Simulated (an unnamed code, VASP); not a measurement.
**Cross-check of TiO2 between VASP and the unnamed code**

One calculation is typed for both programs; each brings its own data sets. How far apart do they land? The cell is taken from a series of runs on this material, whose earlier steps may have relaxed, scaled, displaced or heated it; both programs get it as it stands.

Program: the unnamed code. Level of theory: plane waves, with VASP 6.6.1 beside it; PBE. Results are calculated unless marked as measured.

## Step 1: The starting structure

The cell holds 3 atoms: 1 Ti and 2 O. Its edges and angles: a = 2.997 Å, b = 2.911 Å, c = 28.700 Å, α = 90.0°, β = 90.0°, γ = 121.0°. Vacuum lies along c.

## Step 2: unnamed code: zone-centre phonons, PBE, pair 1

The unnamed code runs on its PAW soft_1 files.

Second derivatives magnify differences that forces hide, and they need a tight electronic threshold.

input.yaml reads:

```yaml
crystal:
  lattice:
    - [2.9969163761, 0.0, 0.0]
    - [-1.498458188, 2.495582418, 0.0]
    - [0.0, 0.0, 28.7]
  atoms:
    - { symbol: Ti, position: [0.3342094061, 0.6684188122, 0.3484320557] }
    - { symbol: O, position: [0.6662286303, 0.3324572605, 0.3874546568] }
    - { symbol: O, position: [0.6662286303, 0.3324572605, 0.3094094546] }
  periodic: [true, true, false]
kpoints:
  mp_grid: { grid: [12, 12, 1] }
hamiltonian:
  xc: pbe
  pseudopotentials: { kind: paw, paw: { folder: soft_1 } }
scf:
  occupations: { method: fixed }
output:
  eigenvalues: true
phonons:
  method: dfpt
```

Launch:

```bash
dft run input.yaml --threads 4 --pin off --max-ram 16384MiB --backend cpu --events-out ev --progress --plain --runs-dir out
```

Numbers of over 12 decimals in the logs are rounded to 6 here.

The log of the run:

```text
Warning: crystal.symmetry: narrowed to the stabiliser of the run's FFT grids — unitary ops 4 → 2. A phonons.method: dfpt run fills in the rows of the dynamical matrix that it does not solve by its symmetry operations, which is exact only for operations that map its FFT grids onto themselves: filled in by any other, the frequencies could depend on the order in which like atoms are typed, or, by more than the grids' own error, on where the crystal sits among the grids' points. Excluded: 2 operations. The run can therefore solve more perturbations, solve them on more k-points, or both, and cost more. [rest of the remark cut]
Engine: dft, aarch64-unknown-linux-gnu
Pseudopotentials: kind: paw
Pseudopotential: Ti, paw, valence charge 12, recommended cutoff 420 eV (normal), soft_1/Ti.paw
Pseudopotential: O, paw, valence charge 6, recommended cutoff 420 eV (normal), soft_1/O.paw
Functional definition: PBE
  parameter kappa = 0.804
  parameter beta = 0.066725
  exchange = pbe_x(kappa = kappa, mu = beta*pi^2/3)
  correlation = pbe_c(beta = beta)
Crystal: 3 atoms, lattice volume = 214.649 Å³
Basis set: ecut = 420 eV, 4135 PW (Γ), exchange–correlation on 48×48×384 points (8 copies of the dense FFT grid, shifted against one another)
Bands: 16, of which v1, the nominal top of the filled ones, is band 12 counted from 1 (11 counted from 0)
Symmetry: 4 space group operations
k-points: 43 of 144 (irreducible under 2 space group operations, time reversal used)
Non-local potential: Ti, projectors of the file, l = 0: 3, l = 1: 2, l = 2: 3, l = 3: 1
Non-local potential: O, projectors of the file, l = 0: 2, l = 1: 2, l = 2: 1
PAW form: soft (Blöchl's): semilocal exchange-correlation on the pseudo side does not see the compensation charge
PAW one-centre angular grid: Ti, 590 points (default); XC on 64 Gauss nodes
PAW one-centre angular grid: O, 110 points (default); XC on 64 Gauss nodes
Initial density: superposition of atomic densities (neutral atoms: chi_scale 0, normalization atom)
Initial wavefunctions: pseudopotential atomic-orbital guess
Functional: x = pbe(κ = 0.804, μ = 0.219515), c = pbe(β = 0.066725)
SCF iter   1: F=—  HF=-3641.256525 eV  |F-HF|=—  |Δ(HF+E_count)|=         —  Δρ=9.12e-2  dr2=2.05e1  ethr=3.10e-3  ⟨swp⟩=7.2  Hψ=4205  notcnv=0  defer=44
preconditioner: auto → none  [insulator: Δε(μ)=4.587 eV  Ē_g=12.524 eV  n_scr=16 (ndim 8)  ℏωp=10.1 eV  f_vac=0.797  ε∞_Penn≈1.7]
SCF iter   2: F=—  HF=-3654.373536 eV  |F-HF|=—  |Δ(HF+E_count)|=    1.31e1  Δρ=2.92e-1  dr2=2.37e2  ethr=3.10e-3  ⟨swp⟩=6.6  Hψ=3209  notcnv=0  defer=74  recentre
SCF iter   3: F=—  HF=-3638.636093 eV  |F-HF|=—  |Δ(HF+E_count)|=    1.57e1  Δρ=5.69e-2  dr2=8.94e0  ethr=3.10e-3  ⟨swp⟩=5.3  Hψ=2781  notcnv=0  defer=53
SCF iter   4: F=—  HF=-3637.159235 eV  |F-HF|=—  |Δ(HF+E_count)|=    1.48e0  Δρ=2.27e-2  dr2=1.38e0  ethr=3.10e-3  ⟨swp⟩=3.5  Hψ=1924  notcnv=0  defer=41
SCF iter   5: F=—  HF=-3637.095198 eV  |F-HF|=—  |Δ(HF+E_count)|=   6.40e-2  Δρ=2.11e-2  dr2=1.20e0  ethr=3.10e-3  ⟨swp⟩=3.7  Hψ=1769  notcnv=0  defer=49
SCF iter   6: F=—  HF=-3637.002438 eV  |F-HF|=—  |Δ(HF+E_count)|=   9.28e-2  Δρ=1.48e-2  dr2=6.39e-1  ethr=3.10e-3  ⟨swp⟩=2.9  Hψ=1314  notcnv=0  defer=68
SCF iter   7: F=—  HF=-3636.935859 eV  |F-HF|=—  |Δ(HF+E_count)|=   6.66e-2  Δρ=9.20e-3  dr2=2.46e-1  ethr=2.66e-3  ⟨swp⟩=2.2  Hψ=954  notcnv=0  defer=41
SCF iter   8: F=—  HF=-3636.911221 eV  |F-HF|=—  |Δ(HF+E_count)|=   2.46e-2  Δρ=1.34e-3  dr2=5.12e-3  ethr=1.03e-3  ⟨swp⟩=2.8  Hψ=1288  notcnv=0  defer=26
SCF iter   9: F=—  HF=-3636.912041 eV  |F-HF|=—  |Δ(HF+E_count)|=   8.19e-4  Δρ=1.12e-3  dr2=4.05e-3  ethr=2.14e-5  ⟨swp⟩=3.4  Hψ=1336  notcnv=0  defer=86
SCF iter  10: F=—  HF=-3636.911555 eV  |F-HF|=—  |Δ(HF+E_count)|=   4.86e-4  Δρ=5.48e-4  dr2=4.17e-4  ethr=1.69e-5  ⟨swp⟩=2.3  Hψ=1016  notcnv=0  defer=86
SCF iter  11: F=—  HF=-3636.911438 eV  |F-HF|=—  |Δ(HF+E_count)|=   1.17e-4  Δρ=2.39e-4  dr2=1.05e-4  ethr=1.74e-6  ⟨swp⟩=3.4  Hψ=1413  notcnv=0  defer=86
SCF iter  12: F=—  HF=-3636.911410 eV  |F-HF|=—  |Δ(HF+E_count)|=   2.78e-5  Δρ=3.14e-5  dr2=1.44e-6  ethr=4.37e-7  ⟨swp⟩=2.9  Hψ=1420  notcnv=0  defer=85
SCF iter  13: F=—  HF=-3636.911488 eV  |F-HF|=—  |Δ(HF+E_count)|=   7.76e-5  Δρ=4.83e-6  dr2=6.63e-8  ethr=6.01e-9  ⟨swp⟩=3.9  Hψ=1596  notcnv=0  defer=63
SCF iter  14: F=—  HF=-3636.911488 eV  |F-HF|=—  |Δ(HF+E_count)|=   5.08e-9  Δρ=2.55e-6  dr2=1.38e-8  ethr=2.76e-10  ⟨swp⟩=3.3  Hψ=1456  notcnv=0  defer=63
SCF iter  15: F=—  HF=-3636.911488 eV  |F-HF|=—  |Δ(HF+E_count)|=  4.30e-10  Δρ=9.27e-7  dr2=1.69e-9  ethr=5.75e-11  ⟨swp⟩=3.5  Hψ=1442  notcnv=0  defer=63
SCF iter  16: F=-3636.911488 eV  HF=-3636.911488 eV  |F-HF|=6.64e-11  |Δ(HF+E_count)|=  1.93e-10  Δρ=1.03e-7  dr2=1.95e-11  ethr=1.00e-12  ⟨swp⟩=15.1  Hψ=7244  notcnv=0
SCF 1 converged in 16 iterations: F = -3636.911488 eV  dr2 = 1.95e-11
  greatest PAW one-centre occupation: 0.999 electrons in one spin orbital (limit 2), on the Ti atom at site 0 (counted from 0), in its partial waves of l = 0
DFPT response loops at Γ: preconditioner auto → none (the input reference at scf.mixing.eps_inf says where Resta's filter doesn't serve); β = 0.50; Broyden in place of MSR1
SCF converged after 16 iterations
Free energy (F): -3636.911488 eV
Harris-Foulkes:  -3636.911488 eV  (|F-HF|=6.64e-11)
Internal energy: -3636.911488 eV  (E = F + TS)
E sigma→0 (E₀):  -3636.911488 eV
Fermi energy:    -8.372166 eV
--- Per-component energies (eV) ---
  E_band       = -611.317818
  E_kinetic    = 612.676105
  E_local      = -44230.144334  (includes V_loc(G=0)·N_el)
  E_nonlocal   = 162.005905
  E_hartree    = 21713.676940
  E_xc         = -259.158242
  E_vxc        = -327.840464  (∫ρ·V_xc dr)
  E_paw        = -1364.192635  (= ΣΔE_a)
  E_vpaw       = -255.370567  (= ΣTr[D̂ρ^β])
  E_aug_tail   = 0.001419  (compensation charges beyond the density's cutoff)
  E_ewald      = 19728.223352
  E_smearing   = -0.000000  (= −TS)
  E_closure    = -0.000000  (closes the sum)
  Σ components = -3636.911488   (vs F -3636.911488, Δ=0.00e0)
--- Band table (eV; the first three rows and the last of 43) ---
  k-point 0: bands = [... 8 lower, -11.2487, -10.0802, -10.0471, -8.5732, -5.4193, -4.6266, -4.4647, -4.3497]
  k-point 1: bands = [... 8 lower, -11.4092, -10.2216, -10.1611, -8.5003, -5.6374, -4.4999, -4.4944, -4.4314]
  k-point 2: bands = [... 8 lower, -11.2331, -10.5522, -10.4472, -8.4041, -6.1430, -4.5891, -4.5136, -4.1611]
  k-point 42: bands = [... 8 lower, -11.4483, -10.7596, -10.3144, -8.6202, -7.2583, -5.3173, -4.0935, -4.0863]
--- Phonons (Γ-DFPT): 9 representative perturbations + reference, on 43 of 144 k-points (Σ response iterations 46) ---
  ASR residual: 1.934e-4 → 0.000e0 eV/Å²; symmetrization residual: 3.031e-6 eV/Å²
  The last average, over the group as it would stand without the narrowing to the FFT grids, took up to 3.162e-6 eV/Å² of the zone centre's force constants
  ASR residual per site (eV/Å²): 1.48e-4 1.31e-4 1.93e-4
  Γ frequencies (cm⁻¹): -340.80 -330.11 0.00 0.00 0.00 366.13 378.97 569.86 713.04
  non-analytic LO–TO correction: not included (Born effective charges unavailable; polar crystals: no LO–TO splitting at Γ)
```

It took 74 s on 4 threads of Arm Neoverse N1, shared host; peak memory 0.91 GiB.

(Continued in part 2 of 3.)

[Lines on the potential files, build, host, timing and source positions are cut from VASP's logs without a mark.]

[Logs are printed without paths, hosts, clocks, repeated set-up lines and the standing remarks that a program may print on its own settings, such as how far it seeks lower states.]

[Hosts, paths, dates, database ids (printed as entryN), source tags and the programs' standing remarks are cut or masked in the printed files.]

[VASP runs that did not converge can be left out without a line of their own.]
